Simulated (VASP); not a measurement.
**B2As: relaxation of cell and atoms with PBE**

The system is B2As.

```
B As
1.0
     0.00000    3.24098    3.24098
     3.24098    0.00000    3.24098
     3.24098    3.24098    0.00000
B As
4 2
Cartesian
  4.0512 4.0512 4.0512
  4.0512 2.4307 2.4307
  2.4307 2.4307 4.0512
  2.4307 4.0512 2.4307
  0.0000 0.0000 0.0000
  1.6205 1.6205 1.6205
```

```yaml
Program: VASP 6.6.1
Task: relaxation of cell and atoms
Functional: PBE
Potentials_or_basis: VASP PAW PBE potentials, release 64 (B, As)
Cutoff: 600 eV
k_mesh: 4 × 4 × 4
Occupations: gaussian, width 0.1 eV
Spin: no spin polarisation
Dipole_correction: no
Further_INCAR_settings: ALGO = Normal; EDIFF = 1e-06; IBRION = 2; EDIFFG = -0.04; NSW = 90; ISIF = 3
```

```yaml
Relaxed_volume: 10.37 Å³/atom
Relaxed_cell: a = 4.448 Å, b = 4.448 Å, c = 4.448 Å, α = 60.00°, β = 60.00°, γ = 60.00°
Space_group_after_relaxing_to_0.05_Å: Fd-3m (No. 227)
Energy_gained_by_relaxing: 34.9 meV/atom
Ionic_steps: 3
Pressure_after_relaxing: 0.0 GPa
```

Step by step:
```csv
step,energy change (eV),largest force (eV/Å),pressure (GPa),volume (Å³)
1,0.0000,0.0000,-10.54,68.09
2,-0.1973,0.0000,3.10,60.99
3,-0.2093,0.0000,0.05,62.24
```

Final structure:
```
B As
1.0
     0.00000    3.14537    3.14537
     3.14537    0.00000    3.14537
     3.14537    3.14537    0.00000
B As
4 2
Cartesian
  3.9317 3.9317 3.9317
  3.9317 2.3590 2.3590
  2.3590 2.3590 3.9317
  2.3590 3.9317 2.3590
  0.0000 0.0000 0.0000
  1.5727 1.5727 1.5727
```

Levels at points of the mesh, in eV from the Fermi level:
```csv
k point,band 9,band 10,band 11,band 12,band 13,band 14,band 15
"(0.00, 0.00, 0.00)",-4.94,-4.94,-2.36,-2.36,-1.77,-1.77,-1.77
"(0.50, 0.00, 0.00)",-1.71,-0.81,-0.08,-0.08,0.70,0.70,4.16
"(0.50, 0.50, 0.00)",0.75,0.75,0.91,0.91,1.36,1.36,2.95
```

Wall time 73 s on 1 thread of AMD EPYC 7R13 Processor (Zen 3), with other jobs on the host, peak memory 0.2 GiB.

Caveat: the k points lie up to 0.43 Å⁻¹ apart in the final cell; the bands computed are all filled at some k points, so no gap is given.

Checking the settings:

There is a warning in the output of the VASP run above:

```
Your highest band is occupied at some k-points! Unless you are
performing a calculation for an insulator or semiconductor, without
unoccupied bands, you have included TOO FEW BANDS!! Please increase
the parameter NBANDS in file INCAR to ensure that the highest band
is unoccupied at all k-points. It is always recommended to include
a few unoccupied bands to accelerate the convergence of
molecular-dynamics runs (even for insulators or semiconductors),
since the presence of unoccupied bands improves wavefunction
prediction and helps to suppress 'band-crossings'.
```

With 15 bands the highest one wasn't always empty. A run without an empty band can't tell whether further states should be occupied, and if they should, its results are off.

So the calculation was run again with this line in the INCAR, all else as before:

```
NBANDS = 21
```

The warning no longer appears.

|  | first run | second run |
| --- | --- | --- |
| relaxed volume per atom (Å³) | 10.37 | 10.37 |
| relaxed length of the first cell vector (Å) | 4.448 | 4.448 |

Here the values hardly move, which could only be known by checking.

Both runs used VASP 6.6.1, the later one in a build with local bug fixes. The second took 29 s on one core of an Intel Xeon 6975P-C, on a shared host.

Command line:

```sh
cat potpaw_PBE.64/B/POTCAR potpaw_PBE.64/As/POTCAR > POTCAR
mpirun -np 1 vasp_std > vasp.out
```
